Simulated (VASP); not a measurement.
# BPt16 (a cell with a defect) in VASP: notebook

The runs below take BPt16 (a cell with a defect) through single point, with PBE.

Program: VASP 6.6.1. These are calculated values, not measurements. Logs are shortened: lines on timing, memory, paths and dates and some standing lists are left out, and cuts for length are marked.

## (1) The cell of the first run

The cell holds a defect, 17 atoms: a = 7.055 Å, b = 7.055 Å, c = 7.055 Å, α = 109.47°, β = 109.47°, γ = 109.47°.

## (2) Single point, PBE

The input, INCAR:

```
ALGO     = Normal         # electronic algorithm
EDIFF    = 1E-7           # SCF threshold, eV
ENCUT    = 520            # plane-wave cutoff, eV
GGA      = PE             # functional
ISIF     = 2              # what is computed and relaxed
ISMEAR   = -1             # smearing method
LASPH    = True           # aspherical terms in the spheres
LCHARG   = True           # write CHGCAR
LELF     = True           # ELF
LREAL    = Auto         
LVHAR    = True         
LWAVE    = False          # write WAVECAR
NBANDS   = 96             # bands
NELM     = 100            # most SCF steps
PREC     = Accurate       # precision mode
SIGMA    = 1.0            # smearing width, eV
```

The input, KPOINTS:

```
k-points
0
Gamma
  3 3 3
```

The input, POSCAR:

```
BPt16
1.0
   -4.0729267900      4.0729267900      4.0729267900
    4.0729267900     -4.0729267900      4.0729267900
    4.0729267900      4.0729267900     -4.0729267900
Pt B
16 1
Direct
   -0.0115091683     -0.0078642464     -0.0081409516
    0.0110059675      0.2669087995      0.7615780150
   -0.0189708787      0.5031715780      0.5028995378
    0.0109249447      0.7621859317      0.2669765640
    0.2469889718     -0.0019994221      0.7395704994
    0.2485172340      0.2583653118      0.5026040500
    0.2480678029      0.5029488880      0.2577571496
    0.2472580657      0.7399402580     -0.0022179382
    0.4981702605      0.0139170191      0.5027335637
    0.4612146490      0.2052646765      0.2048456903
    0.4981960405      0.5030019211      0.0134532249
    0.4938532175      0.7472288742      0.7469254069
    0.7519510313      0.0078937093      0.2434188119
    0.7517402492      0.2433860344      0.0075340171
    0.7594228081      0.5025625565      0.8029832522
    0.7586003037      0.8026560919      0.5021180359
    0.6569477278      0.5047811085      0.5049271951
```

Potentials or basis: VASP PAW PBE potentials, release 64 (Pt, B).

The run is started by

```
$ cat potpaw_PBE.64/Pt/POTCAR potpaw_PBE.64/B/POTCAR > POTCAR
$ mpirun -np 1 vasp_std > vasp.out
```

OUTCAR:

```text
EDIFF = 1E-7
   ENCUT = 520
   GGA = PE
   ISIF = 2
   ISMEAR = -1
   LASPH = True
   LREAL = Auto
   NELM = 100
   PREC = Accurate

 ion  position               nearest neighbor table
   1  0.988  0.992  0.992-  10 2.73  14 2.81  13 2.81  15 2.84  16 2.84  12 2.85   2 2.91   4 2.91
                             5 2.94   6 2.94   7 2.94   8 2.94
   2  0.011  0.267  0.762-  16 2.68   8 2.72  11 2.81  15 2.83   3 2.86   7 2.86   6 2.86   5 2.91
                             1 2.91  14 2.91   9 2.95  13 2.98
   3  0.981  0.503  0.503-  17 2.29   5 2.86   8 2.86   4 2.86   2 2.86  13 2.86  14 2.86   7 2.95
                             6 2.95  12 2.96  10 3.01  15 3.02  16 3.02
   4  0.011  0.762  0.267-  15 2.68   5 2.72   9 2.81  16 2.83   3 2.86   6 2.86   7 2.86  13 2.91
                             1 2.91   8 2.91  11 2.95  14 2.99
   5  0.247  0.998  0.740-  10 2.69   4 2.72   9 2.81  16 2.83   3 2.86   6 2.87  12 2.87  14 2.91
                             2 2.91  11 2.91   1 2.94   8 2.97
   6  0.249  0.258  0.503-  12 2.82  17 2.82   7 2.82   9 2.85   4 2.86   2 2.86  13 2.86   5 2.87
                             1 2.94  11 2.94   3 2.95  10 2.96  15 2.96
   7  0.248  0.503  0.258-  12 2.82   6 2.82  17 2.82  11 2.85   2 2.86  14 2.86   4 2.86   8 2.86
                             1 2.94   9 2.94   3 2.95  10 2.96  16 2.96
   8  0.247  0.740  0.998-  10 2.69   2 2.72  11 2.81  15 2.83   3 2.86   7 2.86  12 2.87  13 2.91
                             9 2.91   4 2.91   1 2.94   5 2.97
   9  0.498  0.014  0.503-  16 2.72   4 2.81   5 2.81  15 2.84  10 2.84   6 2.85  14 2.91   8 2.91
                            12 2.94   7 2.94   2 2.95  13 2.96
  10  0.461  0.205  0.205-  17 1.99   5 2.69   8 2.69   1 2.73  14 2.83  13 2.83  11 2.84   9 2.84
                             6 2.96   7 2.96   3 3.01  16 3.44  15 3.45
  11  0.498  0.503  0.013-  15 2.72   2 2.81   8 2.81  16 2.84  10 2.84   7 2.85  13 2.91   5 2.91
                            12 2.94   6 2.94   4 2.95  14 2.96
  12  0.494  0.747  0.747-  17 2.80   6 2.82   7 2.82   1 2.85  14 2.86  13 2.86   8 2.87   5 2.87
                            11 2.94   9 2.94   3 2.96  16 2.96  15 2.96
  13  0.752  0.008  0.243-  16 2.68  14 2.72   1 2.81  10 2.83   3 2.86   6 2.86  12 2.86   8 2.91
                             4 2.91  11 2.91   9 2.96   2 2.98
  14  0.752  0.243  0.008-  15 2.68  13 2.72   1 2.81  10 2.83   3 2.86  12 2.86   7 2.86   5 2.91
                             9 2.91   2 2.91  11 2.96   4 2.99
  15  0.759  0.503  0.803-  17 1.99  14 2.68   4 2.68  11 2.72   2 2.83   8 2.83   9 2.84   1 2.84
                            12 2.96   6 2.96   3 3.02  10 3.45  16 3.46
  16  0.759  0.803  0.502-  17 1.99  13 2.68   2 2.68   9 2.72   4 2.83   5 2.83  11 2.84   1 2.84
                            12 2.96   7 2.96   3 3.02  10 3.44  15 3.46
  17  0.657  0.505  0.505-  15 1.99  16 1.99  10 1.99   3 2.29  12 2.80   6 2.82   7 2.82

  LATTYP: Found a body centered cubic cell.
 ALAT       =     8.1458535800

  Lattice vectors:

 A1 = (  -4.0729267900,   4.0729267900,   4.0729267900)
 A2 = (   4.0729267900,  -4.0729267900,   4.0729267900)
 A3 = (   4.0729267900,   4.0729267900,  -4.0729267900)

Analysis of symmetry for initial positions (statically):
=====================================================================
 Subroutine PRICEL returns:
 Original cell was already a primitive cell.

 Routine SETGRP: Setting up the symmetry group for a
 body centered cubic supercell.

 Subroutine GETGRP returns: Found  1 space group operations
 (whereof  1 operations were pure point group operations)
 out of a pool of 48 trial point group operations.

The static configuration has the point symmetry C_1 .

Analysis of symmetry for dynamics (positions and initial velocities):
=====================================================================
 Subroutine PRICEL returns:
 Original cell was already a primitive cell.

 Routine SETGRP: Setting up the symmetry group for a
 body centered cubic supercell.

 Subroutine GETGRP returns: Found  1 space group operations
 (whereof  1 operations were pure point group operations)
 out of a pool of 48 trial point group operations.

The dynamic configuration has the point symmetry C_1 .

 Subroutine INISYM returns: Found  1 space group operations
 (whereof  1 operations are pure point group operations),
 and found     1 'primitive' translations

----------------------------------------------------------------------------------------

                                     Primitive cell

  volume of cell :     270.2588

  direct lattice vectors                    reciprocal lattice vectors
    -4.072926790  4.072926790  4.072926790     0.000000000  0.122761843  0.122761843
     4.072926790 -4.072926790  4.072926790     0.122761843  0.000000000  0.122761843
     4.072926790  4.072926790 -4.072926790     0.122761843  0.122761843  0.000000000
[... 63 lines left out ...]

 Subroutine IBZKPT returns following result:
 ===========================================

 Found     14 irreducible k-points:

 Following reciprocal coordinates:
            Coordinates               Weight
  0.000000  0.000000  0.000000      1.000000
  0.333333  0.000000  0.000000      2.000000
  0.000000  0.333333  0.000000      2.000000
  0.000000  0.000000  0.333333      2.000000
  0.333333  0.000000 -0.333333      2.000000
  0.333333 -0.333333  0.000000      2.000000
  0.000000  0.333333 -0.333333      2.000000
  0.333333  0.333333  0.000000      2.000000
  0.000000  0.333333  0.333333      2.000000
  0.333333  0.000000  0.333333      2.000000
 -0.333333 -0.333333 -0.333333      2.000000
 -0.333333  0.333333  0.333333      2.000000
  0.333333 -0.333333  0.333333      2.000000
  0.333333  0.333333 -0.333333      2.000000
   k-points           NKPTS =     14   k-points in BZ     NKDIM =     14   number of bands    NBANDS=     96
   number of dos      NEDOS =    301   number of ions     NIONS =     17
   total plane-waves  NPLWV = 157464
   dimension x,y,z NGX =    54 NGY =   54 NGZ =   54
   dimension x,y,z NGXF=   108 NGYF=  108 NGZF=  108
   ions per type =              16   1
   NGX,Y,Z   is equivalent  to a cutoff of  12.73, 12.73, 12.73 a.u.
   NGXF,Y,Z  is equivalent  to a cutoff of  25.45, 25.45, 25.45 a.u.
 SYSTEM =  unknown system
   PREC   = accura    normal or accurate (medium, high low for compatibility)
   ISTART =      0    job   : 0-new  1-cont  2-samecut
   ICHARG =      2    charge: 1-file 2-atom 10-const
   ISPIN  =      1    spin polarized calculation?
   LNONCOLLINEAR =      F non collinear calculations
   LSORBIT =      F    spin-orbit coupling
   LASPH  =      T    aspherical Exc in radial PAW
   ENCUT  =  520.0 eV  38.22 Ry    6.18 a.u.  13.12 13.12 13.12*2*pi/ulx,y,z
   NELM   =    100;   NELMIN=  2; NELMDL= -5     # of ELM steps
   EDIFF  = 0.1E-06   stopping-criterion for ELM
   LREAL  =      T    real-space projection
   EDIFFG = 0.1E-05   stopping-criterion for IOM
   NSW    =      0    number of steps for IOM
   IBRION =     -1    ionic relax: 0-MD 1-quasi-New 2-CG
   NFREE  =      0    steps in history (QN), initial steepest desc. (CG)
   ISIF   =      2    stress and relaxation
   ISYM   =      2    0-nonsym 1-usesym 2-fastsym
   POTIM  = 0.5000    time-step for ionic-motion
   TEBEG  =    0.0;   TEEND  =   0.0 temperature during run
   PSTRESS=    0.0 pullay stress
   NELECT =     163.0000    total number of electrons
   NUPDOWN=      -1.0000    fix difference up-down
   EMIN   =  10.00;   EMAX   =-10.00  energy-range for DOS
   EFERMI =   0.00;   METHOD = LEGACY
   ISMEAR =    -1;   SIGMA  =   1.00  broadening in eV -4-tet -1-fermi 0-gaus
   EFERMI_NEDOS =   21; number of points for ismear=-14 and -15
   IALGO  =     38    algorithm
   IMIX   =      4    mixing-type and parameters
     AMIX     =   0.40;   BMIX     =  1.00
     AMIX_MAG =   1.60;   BMIX_MAG =  1.00
  volume/ion in A,a.u.               =      15.90       107.28
  Fermi-wavevector in a.u.,A,eV,Ry     =   1.383176  2.613824 26.030336  1.913176
  Thomas-Fermi vector in A             =   2.507798
   LORBIT       =      0    0 simple, 1 ext, 2 COOP (PROOUT), +10 PAW based schemes
   GGA     = PE    functional components
   LHFCALC =     F    Hartree Fock is set to
   AEXX    =    0.0000 exact exchange contribution
   IVDW    =     0    specifies the selected vdW correction
   LEPSILON=     F    determine dielectric tensor
   LRPA    =     F    only Hartree local field effects (RPA)
 non-spin polarized calculation
  energy-cutoff  :      520.00
  volume of cell :      270.26
 maximum number of plane-waves:      7296
 NGX is ok and might be reduce to    54
   NGX = 27   NGY = 27   NGZ = 27

 number of electron     163.0000002 magnetization

 Free energy of the ion-electron system (eV)
  ---------------------------------------------------
  ext. energy  EPLUGINS =         0.00000000
  ---------------------------------------------------
  free energy    TOTEN  =      -128.09941038 eV

  energy without entropy =      -85.12472361  energy(sigma->0) =     -106.61206700

 E-fermi :  10.3542     XC(G=0): -12.9402

 val. band max:       10.3323969157   @ k =   0.0000   0.0000   0.0000
 cond. band min:      10.3849548649   @ k =  -0.3333   0.3333   0.3333
 fundamental gap:      0.0525579491
 Fermi energy:        10.3542039366

 k-point     1 :       0.0000    0.0000    0.0000
  band No.  band energies     occupation
      1      -0.2993      1.99995
      2       1.9032      1.99957
      3       3.0828      1.99861
      4       3.2578      1.99835
      5       3.2609      1.99834
      6       3.7046      1.99741
[... 1333 lines left out ...]
     92      12.9140      0.14355
     93      13.4304      0.08820
 [bands above 93 left out]

------------------------ aborting loop because EDIFF is reached ----------------------------------------

  FORCE on cell =-STRESS in cart. coord.  units (eV):
  Direction    XX          YY          ZZ          XY          YZ          ZX
  --------------------------------------------------------------------------------------
  -------------------------------------------------------------------------------------
  Total       12.8916402     13.0958941     13.0409879      3.7119167     -3.8825595      3.6974659
  in kB       76.4256171     77.6364976     77.3109966     22.0053864    -23.0170096     21.9197177
  external PRESSURE =      77.1243705 kB  Pullay stress =       0.0000000 kB

 VOLUME and BASIS-vectors are now :
 -----------------------------------------------------------------------------
  energy-cutoff  :      520.00
  volume of cell :      270.26
      direct lattice vectors                 reciprocal lattice vectors
    -4.072926790  4.072926790  4.072926790     0.000000000  0.122761843  0.122761843
     4.072926790 -4.072926790  4.072926790     0.122761843  0.000000000  0.122761843
     4.072926790  4.072926790 -4.072926790     0.122761843  0.122761843  0.000000000

 POSITION                                       TOTAL-FORCE (eV/Angst)
 -----------------------------------------------------------------------------------
      4.05461      4.02492      4.02718         0.000441     -0.005491     -0.007412
      4.14413      2.05958     -1.96993         0.005476     -0.002625      0.000965
      0.10199      3.99455      3.99677        -0.025799      0.028745      0.029904
      4.14721     -1.97246      2.06145         0.003139      0.002107     -0.001097
      6.07103     -0.04660      2.05853        -0.001295      0.001018      0.008588
      2.08718      2.00696      0.01743        -0.006945      0.010723     -0.008401
[... 9 lines left out ...]
      2.22453      1.86565      4.31379         0.034890     -0.014371      0.039658
      1.43677      2.67630      2.67511        -0.015491     -0.023301     -0.018588
 -----------------------------------------------------------------------------------
    total drift:                                0.021925      0.005976      0.005984

  FREE ENERGIE OF THE ION-ELECTRON SYSTEM (eV)
  ---------------------------------------------------
  free  energy   TOTEN  =      -128.0994103833 eV

  energy  without entropy=      -85.1247236118  energy(sigma->0) =     -106.61206700
```

It took 20 min on 1 thread of Intel Xeon Platinum 8375C at 2.90GHz (Ice Lake), shared host; peak memory 0.52 GiB.

What came out:

```
Free energy   : -128.0994 eV
Pressure      : 7.7 GPa
Largest force : 0.064 eV/Å
```

Forces on the atoms (eV/Å):
```
Pt   0.000 -0.005 -0.007
Pt   0.005 -0.003  0.001
Pt  -0.026  0.029  0.030
Pt   0.003  0.002 -0.001
Pt  -0.001  0.001  0.009
Pt  -0.007  0.011 -0.008
Pt  -0.009 -0.004  0.009
Pt  -0.001  0.007  0.001
Pt  -0.001  0.001  0.001
Pt  -0.027 -0.040 -0.042
Pt   0.000  0.002  0.002
Pt   0.010  0.001  0.004
Pt  -0.001  0.003 -0.005
Pt   0.000 -0.003  0.003
Pt   0.036  0.036 -0.018
Pt   0.035 -0.014  0.040
B   -0.015 -0.023 -0.019
```

Stress tensor (GPa, compression positive):
```
 7.64  2.20  2.19
 2.20  7.76 -2.30
 2.19 -2.30  7.73
```

Levels at points of the mesh, in eV from the Fermi level:
```tsv
k point	band 84	band 85	band 86	band 87	band 88	band 89
(0.00, 0.00, 0.00)	0.12	0.37	0.42	0.43	0.61	0.66
```

Caveat: the k points lie up to 0.36 Å⁻¹ apart; spin-orbit coupling is left out, which moves the levels of the heavy elements.

## (3) Single point, PBE

The input, INCAR:

```
SYSTEM = BPt16
PREC = Accurate
ENCUT = 520
EDIFF = 1E-6
ISMEAR = -1
SIGMA = 1.0
LREAL = Auto
LASPH = .True.
NELM = 100
ALGO = Normal
ISIF = 2
LWAVE = .False.
LCHARG = .False.
GGA = PE
NBANDS = 96
```

The input, KPOINTS:

```
Automatic mesh
0
Gamma
  3 3 3
  0 0 0
```

The input, POSCAR:

```
BPt16
1.0
   -4.0729267900      4.0729267900      4.0729267900
    4.0729267900     -4.0729267900      4.0729267900
    4.0729267900      4.0729267900     -4.0729267900
Pt B
16 1
Direct
   -0.0012855620      0.0029995629      0.0027513384
   -0.0030264477      0.2599871185      0.7521902941
    0.0300053270      0.4849221707      0.4846421509
   -0.0030593479      0.7524178946      0.2596792318
    0.2429213809     -0.0011630457      0.7527908450
    0.2510230487      0.2415489035      0.5004269915
    0.2510809923      0.5007207606      0.2413319833
    0.2428442864      0.7530294941     -0.0015089886
    0.4878035139      0.0038010750      0.4994537356
    0.5040074634      0.2593901277      0.2591299953
    0.4878501634      0.4997931721      0.0036276125
    0.5067254106      0.7546897252      0.7544347489
    0.7431210174      0.0044183215      0.2434305970
    0.7431653344      0.2436805401      0.0041682556
    0.7325488902      0.4884259164      0.7807569750
    0.7326873656      0.7811029179      0.4882871956
    0.8867755759      0.6360240764      0.6358171000
```

Potentials or basis: VASP PAW PBE potentials, release 64 (Pt, B).

The run is started by

```
$ cat potpaw_PBE.64/Pt/POTCAR potpaw_PBE.64/B/POTCAR > POTCAR
$ mpirun -np 1 vasp_std > vasp.out
```

Run time: 20 min. Hardware: 1 thread of Intel Xeon Platinum 8259CL at 2.50GHz (Skylake/Cascade Lake), shared host; peak memory 0.52 GiB.

Results (log left out):

* Free energy: -128.2188 eV
* Pressure: 7.2 GPa
* Largest force: 0.967 eV/Å

Forces in eV/Å, atoms in the order of the input:
```
Pt  -0.045  0.000  0.002
Pt  -0.045 -0.033 -0.033
Pt  -0.142 -0.069 -0.071
Pt  -0.044 -0.033 -0.034
Pt  -0.009  0.005 -0.033
Pt  -0.041 -0.043 -0.052
Pt  -0.041 -0.052 -0.043
Pt  -0.009 -0.033  0.004
Pt  -0.033 -0.048 -0.035
Pt   0.110  0.125  0.126
Pt  -0.033 -0.035 -0.047
Pt  -0.051 -0.057 -0.056
Pt  -0.059 -0.045 -0.027
Pt  -0.058 -0.027 -0.045
Pt  -0.049 -0.038 -0.154
Pt  -0.049 -0.153 -0.039
B    0.599  0.537  0.537
```

Stress tensor (GPa, compression positive):
```
 7.37 -2.11 -2.11
-2.11  7.06 -1.88
-2.11 -1.88  7.07
```

Levels at points of the mesh, in eV from the Fermi level:
| k point | band 82 | band 83 | band 84 | band 85 | band 86 | band 87 | band 88 | band 89 | band 90 | band 91 |
| --- | --- | --- | --- | --- | --- | --- | --- | --- | --- | --- |
| (0.00, 0.00, 0.00) | 0.05 | 0.06 | 0.07 | 0.35 | 0.45 | 0.47 | 0.65 | 0.66 | 0.67 | 0.72 |

Caveat: the k points lie up to 0.36 Å⁻¹ apart; spin-orbit coupling is left out, which moves the levels of the heavy elements.

Checking the settings:

The output of the VASP runs behind these results holds a warning:

```
Your highest band is occupied at some k-points! Unless you are
performing a calculation for an insulator or semiconductor, without
unoccupied bands, you have included TOO FEW BANDS!! Please increase
the parameter NBANDS in file INCAR to ensure that the highest band
is unoccupied at all k-points. It is always recommended to include
a few unoccupied bands to accelerate the convergence of
molecular-dynamics runs (even for insulators or semiconductors),
since the presence of unoccupied bands improves wavefunction
prediction and helps to suppress 'band-crossings'.
```

With so few bands the highest one wasn't always empty. A run without an empty band can't tell whether further states should be occupied, and if they should, its results are off.

Each run in the table below was done again with the change shown and all else as before. The warning no longer appears.

| run | change | quantity | first run | second run |
| --- | --- | --- | --- | --- |
| BPt16, PBE, 3×3×3 mesh, EDIFF 1e-07, LELF .TRUE., LVHAR .TRUE. | NBANDS 96 → 135 | energy per atom, σ → 0 (eV) | -6.2713 | -6.2543 |
| BPt16, PBE, 3×3×3 mesh, EDIFF 1e-06 | NBANDS 96 → 135 | energy per atom, σ → 0 (eV) | -6.2792 | -6.2623 |

As far as this setting goes, the second runs' values are the better ones. The other settings and the input cells are as before, and weren't tested. What the text above works out from the first values needs another look.

All runs used VASP 6.6.1, the later ones in a build with local bug fixes that don't change this comparison. The second runs took 12 min to 15 min each on one core of an Intel Xeon, on a shared host.
